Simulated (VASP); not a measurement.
# TlBr (Pm-3m) in VASP: notebook

TlBr is run at these levels: r2SCAN; tasks: dielectric tensor.

Everything below comes from runs of VASP 6.6.1. Logs are shortened: lines on timing, memory, paths and dates and some standing lists are left out, and cuts for length are marked.

### 1 The cell of the first run

It takes space group Pm-3m (No. 221, cubic). The conventional cell has a = 3.945 Å, b = 3.945 Å, c = 3.945 Å, α = 90.00°, β = 90.00°, γ = 90.00°. Tl (site symmetry m-3m) has 8 Br at 3.42 Å and 6 Tl at 3.95 Å within 4.5 Å. Within 4.5 Å of Br (site symmetry m-3m) lie 8 Tl at 3.42 Å and 6 Br at 3.95 Å.

### 2 Dielectric tensor, r2SCAN

Contents of INCAR:

```
PREC = Accurate
ENCUT = 440
EDIFF = 1E-8
ISMEAR = 0
SIGMA = 0.01
LREAL = False
LASPH = True
NELM = 120
ALGO = Normal
ISIF = 2
LWAVE = False
LCHARG = False
METAGGA = R2SCAN
LMIXTAU = True
LCALCEPS = True
GGA_COMPAT = False
```

Contents of KPOINTS:

```
Automatic mesh
0
Gamma
  6 6 6
```

Contents of POSCAR:

```
TlBr
1.0
    3.9451847160      0.0000000000      0.0000000000
    0.0000000000      3.9451847160      0.0000000000
    0.0000000000      0.0000000000      3.9451847160
Tl Br
1 1
Direct
    0.0000000000      0.0000000000      0.0000000000
    0.5000000000      0.5000000000      0.5000000000
```

Potentials or basis: VASP PAW PBE potentials, release 64 (Tl_d, Br).

Command:

```bash
$ cat potpaw_PBE.64/Tl_d/POTCAR potpaw_PBE.64/Br/POTCAR > POTCAR
$ mpirun -np 1 vasp_std > vasp.out
```

OUTCAR:

```text
PREC = Accurate
   ENCUT = 440
   EDIFF = 1E-8
   ISMEAR = 0
   LREAL = False
   LASPH = True
   NELM = 120
   ISIF = 2
   METAGGA = R2SCAN

 ion  position               nearest neighbor table
   1  0.000  0.000  0.000-   2 3.42   2 3.42   2 3.42   2 3.42   2 3.42   2 3.42   2 3.42   2 3.42

   2  0.500  0.500  0.500-   1 3.42   1 3.42   1 3.42   1 3.42   1 3.42   1 3.42   1 3.42   1 3.42

  LATTYP: Found a simple cubic cell.
 ALAT       =     3.9451847160

  Lattice vectors:

 A1 = (   3.9451847160,   0.0000000000,   0.0000000000)
 A2 = (   0.0000000000,   3.9451847160,   0.0000000000)
 A3 = (   0.0000000000,   0.0000000000,   3.9451847160)

Analysis of symmetry for initial positions (statically):
=====================================================================
 Subroutine PRICEL returns:
 Original cell was already a primitive cell.

 Routine SETGRP: Setting up the symmetry group for a
 simple cubic supercell.

 Subroutine GETGRP returns: Found 48 space group operations
 (whereof 48 operations were pure point group operations)
 out of a pool of 48 trial point group operations.

The static configuration has the point symmetry O_h .

Analysis of symmetry for dynamics (positions and initial velocities):
=====================================================================
 Subroutine PRICEL returns:
 Original cell was already a primitive cell.

 Routine SETGRP: Setting up the symmetry group for a
 simple cubic supercell.

 Subroutine GETGRP returns: Found 48 space group operations
 (whereof 48 operations were pure point group operations)
 out of a pool of 48 trial point group operations.

The dynamic configuration has the point symmetry O_h .

 Subroutine INISYM returns: Found 48 space group operations
 (whereof 48 operations are pure point group operations),
 and found     1 'primitive' translations

----------------------------------------------------------------------------------------

                                     Primitive cell

  volume of cell :      61.4048

  direct lattice vectors                    reciprocal lattice vectors
     3.945184716  0.000000000  0.000000000     0.253473556  0.000000000  0.000000000
     0.000000000  3.945184716  0.000000000     0.000000000  0.253473556  0.000000000
     0.000000000  0.000000000  3.945184716     0.000000000  0.000000000  0.253473556

  length of vectors
     3.945184716  3.945184716  3.945184716     0.253473556  0.253473556  0.253473556

  position of ions in fractional coordinates (direct lattice)
     0.000000000  0.000000000  0.000000000
     0.500000000  0.500000000  0.500000000

  ion indices of the primitive-cell ions
   primitive index   ion index
                 1           1
                 2           2

----------------------------------------------------------------------------------------

 KPOINTS: Automatic mesh

Automatic generation of k-mesh.
 Grid dimensions read from file:
 generate k-points for:    6    6    6

 Generating k-lattice:

  Cartesian coordinates                     Fractional coordinates (reciprocal lattice)
     0.042245593  0.000000000  0.000000000     0.166666667  0.000000000  0.000000000
     0.000000000  0.042245593  0.000000000     0.000000000  0.166666667  0.000000000
     0.000000000  0.000000000  0.042245593     0.000000000  0.000000000  0.166666667

  Length of vectors
     0.042245593  0.042245593  0.042245593

  Shift w.r.t. Gamma in fractional coordinates (k-lattice)
     0.000000000  0.000000000  0.000000000

 Subroutine IBZKPT returns following result:
[... 34 lines left out ...]
 SYSTEM =  unknown system
   PREC   = accura    normal or accurate (medium, high low for compatibility)
   ISTART =      0    job   : 0-new  1-cont  2-samecut
   ICHARG =      2    charge: 1-file 2-atom 10-const
   ISPIN  =      1    spin polarized calculation?
   LNONCOLLINEAR =      F non collinear calculations
   LSORBIT =      F    spin-orbit coupling
   LASPH  =      T    aspherical Exc in radial PAW
   ENCUT  =  440.0 eV  32.34 Ry    5.69 a.u.   6.75  6.75  6.75*2*pi/ulx,y,z
   NELM   =    120;   NELMIN=  2; NELMDL= -5     # of ELM steps
   EDIFF  = 0.1E-07   stopping-criterion for ELM
   LREAL  =      F    real-space projection
   EDIFFG = 0.1E-06   stopping-criterion for IOM
   NSW    =      0    number of steps for IOM
   IBRION =     -1    ionic relax: 0-MD 1-quasi-New 2-CG
   NFREE  =      0    steps in history (QN), initial steepest desc. (CG)
   ISIF   =      2    stress and relaxation
   ISYM   =      2    0-nonsym 1-usesym 2-fastsym
   POTIM  = 0.5000    time-step for ionic-motion
   TEBEG  =    0.0;   TEEND  =   0.0 temperature during run
   PSTRESS=    0.0 pullay stress
   NELECT =      20.0000    total number of electrons
   NUPDOWN=      -1.0000    fix difference up-down
   EMIN   =  10.00;   EMAX   =-10.00  energy-range for DOS
   EFERMI =   0.00;   METHOD = LEGACY
   ISMEAR =     0;   SIGMA  =   0.01  broadening in eV -4-tet -1-fermi 0-gaus
   EFERMI_NEDOS =   21; number of points for ismear=-14 and -15
   IALGO  =     38    algorithm
   IMIX   =      4    mixing-type and parameters
     AMIX     =   0.40;   BMIX     =  1.00
     AMIX_MAG =   1.60;   BMIX_MAG =  1.00
  volume/ion in A,a.u.               =      30.70       207.19
  Fermi-wavevector in a.u.,A,eV,Ry     =   1.126378  2.128546 17.262084  1.268727
  Thomas-Fermi vector in A             =   2.263059
   LORBIT       =      0    0 simple, 1 ext, 2 COOP (PROOUT), +10 PAW based schemes
   METAGGA = R2SCAN    functional components
   LHFCALC =     F    Hartree Fock is set to
   AEXX    =    0.0000 exact exchange contribution
   IVDW    =     0    specifies the selected vdW correction
   LEPSILON=     F    determine dielectric tensor
   LRPA    =     F    only Hartree local field effects (RPA)
   LRPA       =     F
 non-spin polarized calculation
 Gauss-broadening in eV      SIGMA  =   0.01
  energy-cutoff  :      440.00
  volume of cell :       61.40
 maximum number of plane-waves:      1328
 NGX is ok and might be reduce to    28
   NGX = 13   NGY = 13   NGZ = 13

 Total electronic dipole moment: p[elc]=(     0.00000     0.00000     0.00000 ) |e| Angst

 Total electronic dipole moment: p[elc]=(    -0.00000     0.00000    -0.00000 ) |e| Angst

 number of electron      20.0000009 magnetization

 Free energy of the ion-electron system (eV)
  ---------------------------------------------------
  ext. energy  EPLUGINS =         0.00000000
  ---------------------------------------------------
  free energy    TOTEN  =       -68.37300990 eV

  energy without entropy =      -68.37300990  energy(sigma->0) =      -68.37300990

 E-fermi :   2.4239     XC(G=0):  -9.5583

 val. band max:        2.3770769752   @ k =   0.0000   0.0000   0.5000
 cond. band min:   10000.0000000000   @ k =   0.0000   0.0000   0.0000
 fundamental gap:   9997.6229230248
 Fermi energy:         2.4238867627

 k-point     1 :       0.0000    0.0000    0.0000
  band No.  band energies     occupation
      1     -12.0259      2.00000
      2      -8.1442      2.00000
      3      -8.1442      2.00000
      4      -7.9485      2.00000
      5      -7.9485      2.00000
      6      -7.9485      2.00000
      7      -2.2821      2.00000
      8       0.8928      2.00000
      9       0.8928      2.00000
     10       0.8928      2.00000
     11   10000.0000      0.00000
     12   10000.0000      0.00000
     13   10000.0000      0.00000
     14   10000.0000      0.00000
[... 377 lines left out ...]
      1     -11.9076      2.00000
      2      -8.1229      2.00000
      3      -8.0875      2.00000
      4      -7.9751      2.00000
      5      -7.9657      2.00000
      6      -7.9601      2.00000
      7      -2.6673      2.00000
      8       0.4137      2.00000
      9       1.1115      2.00000
     10       1.7382      2.00000
     11   10000.0000      0.00000
     12   10000.0000      0.00000
     13   10000.0000      0.00000
     14   10000.0000      0.00000

 [... further k-points ...]

------------------------ aborting loop because EDIFF is reached ----------------------------------------

            Ionic dipole moment: p[ion]=(   -13.80815   -13.80815   -13.80815 ) |e| Angst

 Total electronic dipole moment: p[elc]=(     0.00000    -0.00000     0.01573 ) |e| Angst

 MACROSCOPIC STATIC DIELECTRIC TENSOR (including local field effects)
 ------------------------------------------------------
           5.635683    -0.000000     0.000000
          -0.000000     5.635683     0.000000
           0.000000     0.000000     5.635683
 ------------------------------------------------------

 PIEZOELECTRIC TENSOR (including local field effects) (e Angst)
          XX          YY          ZZ          XY          YZ          ZX
  --------------------------------------------------------------------------------
  x     0.00000     0.00000     0.00000     0.00000     0.00000     0.00000
  y     0.00000     0.00000     0.00000     0.00000     0.00000     0.00000
  z     0.00000     0.00000     0.00000     0.00000     0.00000     0.00000

 PIEZOELECTRIC TENSOR (including local field effects) (C/m^2)
          XX          YY          ZZ          XY          YZ          ZX
  --------------------------------------------------------------------------------
  x     0.00000     0.00000     0.00000     0.00000     0.00000     0.00000
  y     0.00000     0.00000     0.00000     0.00000     0.00000     0.00000
  z     0.00000     0.00000     0.00000     0.00000     0.00000     0.00000

 BORN EFFECTIVE CHARGES (including local field effects) (in |e|, cummulative output)
 ---------------------------------------------------------------------------------
 ion    1
    1     2.08338    -0.00000    -0.00000
    2     0.00000     2.08338    -0.00000
    3    -0.00000    -0.00000     2.08338
 ion    2
    1    -2.08338     0.00000     0.00000
    2    -0.00000    -2.08338     0.00000
    3     0.00000     0.00000    -2.08338

  FORCE on cell =-STRESS in cart. coord.  units (eV):
  Direction    XX          YY          ZZ          XY          YZ          ZX
  --------------------------------------------------------------------------------------
  -------------------------------------------------------------------------------------
  Total        0.4029812      0.4029812      0.4029812     -0.0000000      0.0000000      0.0000000
  in kB       10.5146130     10.5146130     10.5146130     -0.0000000      0.0000000      0.0000000
  external PRESSURE =      10.5146130 kB  Pullay stress =       0.0000000 kB

 VOLUME and BASIS-vectors are now :
 -----------------------------------------------------------------------------
  energy-cutoff  :      440.00
  volume of cell :       61.40
      direct lattice vectors                 reciprocal lattice vectors
     3.945184716  0.000000000  0.000000000     0.253473556  0.000000000  0.000000000
     0.000000000  3.945184716  0.000000000     0.000000000  0.253473556  0.000000000
     0.000000000  0.000000000  3.945184716     0.000000000  0.000000000  0.253473556

 POSITION                                       TOTAL-FORCE (eV/Angst)
 -----------------------------------------------------------------------------------
      0.00000      0.00000      0.00000         0.000000      0.000000      0.000000
      1.97259      1.97259      1.97259         0.000000      0.000000      0.000000
 -----------------------------------------------------------------------------------
    total drift:                               -0.000000      0.000000      0.000000

  FREE ENERGIE OF THE ION-ELECTRON SYSTEM (eV)
  ---------------------------------------------------
  free  energy   TOTEN  =       -68.3730098970 eV

  energy  without entropy=      -68.3730098970  energy(sigma->0) =      -68.37300990
```

Wall time 27 min (1 thread of Intel Xeon Platinum 8259CL at 2.50GHz (Skylake/Cascade Lake), shared host); peak memory 0.27 GiB.

What came out:

```yaml
Band_gap_on_the_k_mesh: 2.23 eV
Electronic_dielectric_tensor_diagonal: 5.64
Born_charges_mean_of_the_diagonal: Tl +2.08; Br -2.08 e
```

Electronic dielectric tensor:
```
5.64 0.00 0.00
0.00 5.64 0.00
0.00 0.00 5.64
```

Born effective charge tensors (e):
atom 1, Tl
```
2.08 0.00 0.00
0.00 2.08 0.00
0.00 0.00 2.08
```
atom 2, Br
```
-2.08  0.00  0.00
 0.00 -2.08  0.00
 0.00  0.00 -2.08
```

Dipole moments of the cell (e·Å, modulo the quantum; the electronic one includes what the last applied field induces): ionic -13.808, -13.808, -13.808; electronic 0.000, 0.000, 0.016

Caveat: the PAW data sets were made with another functional, which shifts forces and pressure a little; spin-orbit coupling is left out, which moves the levels of the heavy elements.

### 3 Dielectric tensor, r2SCAN

INCAR is that of step 2.

KPOINTS is that of step 2.

POSCAR is that of step 2.

Potentials or basis: VASP PAW PBE potentials, release 64 (Tl_d, Br).

Command:

```bash
$ cat potpaw_PBE.64/Tl_d/POTCAR potpaw_PBE.64/Br/POTCAR > POTCAR
$ mpirun -np 1 vasp_std > vasp.out
```

OUTCAR:

```text
PREC = Accurate
   ENCUT = 440
   EDIFF = 1E-8
   ISMEAR = 0
   LREAL = False
   LASPH = True
   NELM = 120
   ISIF = 2
   METAGGA = R2SCAN

 ion  position               nearest neighbor table
   1  0.000  0.000  0.000-   2 3.42   2 3.42   2 3.42   2 3.42   2 3.42   2 3.42   2 3.42   2 3.42

   2  0.500  0.500  0.500-   1 3.42   1 3.42   1 3.42   1 3.42   1 3.42   1 3.42   1 3.42   1 3.42

  LATTYP: Found a simple cubic cell.
 ALAT       =     3.9451847160

  Lattice vectors:

[... 628 lines left out ...]
    3     0.00000     0.00000     2.08338
 ion    2
    1    -2.08338     0.00000     0.00000
    2    -0.00000    -2.08338    -0.00000
    3    -0.00000     0.00000    -2.08338

  FORCE on cell =-STRESS in cart. coord.  units (eV):
  Direction    XX          YY          ZZ          XY          YZ          ZX
  --------------------------------------------------------------------------------------
  -------------------------------------------------------------------------------------
  Total        0.4029811      0.4029811      0.4029811     -0.0000000      0.0000000      0.0000000
  in kB       10.5146128     10.5146128     10.5146128     -0.0000000      0.0000000      0.0000000
  external PRESSURE =      10.5146128 kB  Pullay stress =       0.0000000 kB

 VOLUME and BASIS-vectors are now :
 -----------------------------------------------------------------------------
  energy-cutoff  :      440.00
  volume of cell :       61.40
      direct lattice vectors                 reciprocal lattice vectors
     3.945184716  0.000000000  0.000000000     0.253473556  0.000000000  0.000000000
     0.000000000  3.945184716  0.000000000     0.000000000  0.253473556  0.000000000
     0.000000000  0.000000000  3.945184716     0.000000000  0.000000000  0.253473556

 POSITION                                       TOTAL-FORCE (eV/Angst)
 -----------------------------------------------------------------------------------
      0.00000      0.00000      0.00000         0.000000      0.000000      0.000000
      1.97259      1.97259      1.97259         0.000000      0.000000      0.000000
 -----------------------------------------------------------------------------------
    total drift:                                0.000000      0.000000      0.000000

  FREE ENERGIE OF THE ION-ELECTRON SYSTEM (eV)
  ---------------------------------------------------
  free  energy   TOTEN  =       -68.3730098969 eV

  energy  without entropy=      -68.3730098969  energy(sigma->0) =      -68.37300990
```

OSZICAR:

```text
N       E                     dE             d eps       ncg     rms          rms(c)
DAV:   1     0.173748671943E+02    0.17375E+02   -0.94436E+03   616   0.111E+03
DAV:   2    -0.704082037120E+02   -0.87783E+02   -0.84983E+02   698   0.229E+02
[... 13 lines left out ...]
DMP:   9    -0.683730096304E+02   -0.28023E-06   -0.25370E-06   560   0.451E-06   0.352E-06
DMP:  10    -0.683730097839E+02   -0.15344E-06   -0.10329E-06   560   0.189E-06   0.133E-06
DMP:  11    -0.683730098421E+02   -0.58273E-07   -0.52764E-07   560   0.114E-06   0.346E-07
DMP:  12    -0.683730098734E+02   -0.31265E-07   -0.27916E-07   560   0.573E-07   0.241E-07
DMP:  13    -0.683730098889E+02   -0.15516E-07   -0.13146E-07   560   0.280E-07   0.935E-08
DMP:  14    -0.683730098969E+02   -0.80172E-08   -0.66527E-08   560   0.150E-07   0.310E-08
   1 F= -.68373010E+02 E0= -.68373010E+02  d E =-.215178E-13
```

Run time: 21 min. Hardware: 1 thread of Oxide Virtual Turin-like, shared host; peak memory 0.24 GiB.

What came out:

```
Band gap on the k mesh                  : 2.23 eV
Electronic dielectric tensor (diagonal) : 5.64
Born charges (mean of the diagonal)     : Tl +2.08; Br -2.08 e
```

Electronic dielectric tensor:
```
5.64 0.00 0.00
0.00 5.64 0.00
0.00 0.00 5.64
```

Born effective charge tensors (e):
atom 1, Tl
```
2.08 0.00 0.00
0.00 2.08 0.00
0.00 0.00 2.08
```
atom 2, Br
```
-2.08  0.00  0.00
 0.00 -2.08  0.00
 0.00  0.00 -2.08
```

Dipole moments of the cell (e·Å, modulo the quantum; the electronic one includes what the last applied field induces): ionic -13.808, -13.808, -13.808; electronic 0.000, 0.000, 0.016

Caveat: the PAW data sets were made with another functional, which shifts forces and pressure a little; spin-orbit coupling is left out, which moves the levels of the heavy elements. A k mesh can miss the band edges.

Where the log of VASP gives a gap of about 10000 eV, its empty bands hold a placeholder energy. The results here don't use that gap.

A second look at the settings:

The output of one of the VASP runs behind these results (TlBr, r2SCAN, 6×6×6 mesh) holds a warning:

```
One or more components of EFIELD_PEAD are too large for comfort. In
all probability, you are too near to the onset of Zener tunneling.
Possible SOLUTIONS:
) Choose a smaller electric field.
) Use a less dense grid of k-points.
```

The finite field is too strong for this gap and k mesh. Near the onset of Zener tunnelling the polarised state is no longer stable, and the response needn't be linear. A weaker field also needs a tight EDIFF, as the signal shrinks with it.

So the calculation was run again with this line in the INCAR, all else as before:

```
EFIELD_PEAD = 0.002 0.002 0.002
```

The warning no longer appears.

|  | first run | second run |
| --- | --- | --- |
| electronic dielectric constant, mean of the diagonal | 5.64 | 5.69 |
| largest Born charge in size, mean of the diagonal (e) | 2.08 | 2.19 |

With the change the largest Born charge rises by 0.11 e. The weaker field's signal is nearer the noise of the electronic convergence, so the difference is a guide to the uncertainty rather than a correction.

Both runs used VASP 6.6.1, the later one in a build with local bug fixes that don't change this comparison. The second took 7.2 min on one core of an Intel Xeon 6975P-C, on a shared host.
